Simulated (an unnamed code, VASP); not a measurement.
**One calculation of HfZrS3, two programs**

```
Zr Hf S
1.0
     4.74801    0.00000    0.00000
     0.00000    4.74801    0.00000
     0.00000    0.00000    4.74801
Zr Hf S
1 1 3
Direct
  0.50000 0.50000 0.50000
  0.00000 0.00000 0.00000
  0.50000 0.00000 0.00000
  0.00000 0.50000 0.00000
  0.00000 0.00000 0.50000
```

Alike in both runs: task relaxation of cell and atoms; functional PBE; k mesh 4 × 4 × 4; occupations gaussian, width 0.1 eV; no spin polarisation.

```csv
,VASP,unnamed code
version,VASP 6.6.1,unnamed code
potentials or method,"VASP PAW PBE potentials, release 64 (Zr_sv, Hf_pv, S), cutoff 600 eV","scalar-relativistic, plane waves, PAW"
valence electrons in the cell,40,56
```

|  | VASP | unnamed code | unnamed code less VASP |
| --- | --- | --- | --- |
| gap on the k mesh at the Fermi level, each at its own relaxed structure (eV) | none | none | - |
| relaxed volume (Å³/atom) | 22.48 | 22.57 | +0.095 |
| relaxed cell length with the largest relative difference (Å) | 4.826 | 4.833 | +0.0068 |

A gap of «none» marks a metal or a gap that the smearing closes. VASP's potentials hold 40 valence electrons a cell and the unnamed code's 56, so a difference there can come from the potentials and not from the codes.

Spin-orbit coupling is off throughout. Noted on VASP's run: too few bands were computed for a metal, which may touch its energy and stress.

Time and hardware:

- unnamed code: 11 s of wall time on 1 thread of an Arm Neoverse V1, started by `dft run input.yaml --threads 1 --pin off --max-ram 2560MiB --backend cpu --events-out ev --progress --plain --runs-dir out`.

Each time is that of a single run on a host shared with other jobs, which can slow it. The unnamed code's time covers its whole relaxation, of 4 steps. The unnamed code was a development build.

Checking the settings:

The output of the VASP run above holds a warning:

```
Your highest band is occupied at some k-points! Unless you are
performing a calculation for an insulator or semiconductor, without
unoccupied bands, you have included TOO FEW BANDS!! Please increase
the parameter NBANDS in file INCAR to ensure that the highest band
is unoccupied at all k-points. It is always recommended to include
a few unoccupied bands to accelerate the convergence of
molecular-dynamics runs (even for insulators or semiconductors),
since the presence of unoccupied bands improves wavefunction
prediction and helps to suppress 'band-crossings'.
```

With 24 bands the highest one wasn't always empty. A run without an empty band can't tell whether further states should be occupied, and if they should, its results are off.

The run was repeated with this line in the INCAR, all else as before:

```
NBANDS = 34
```

The warning no longer appears.

|  | first run | second run |
| --- | --- | --- |
| relaxed volume per atom (Å³) | 22.48 | 22.49 |
| relaxed length of the first cell vector (Å) | 4.826 | 4.827 |

Here the values hardly move, which could only be known by checking.

Both runs used VASP 6.6.1, the later one in a build with local bug fixes.
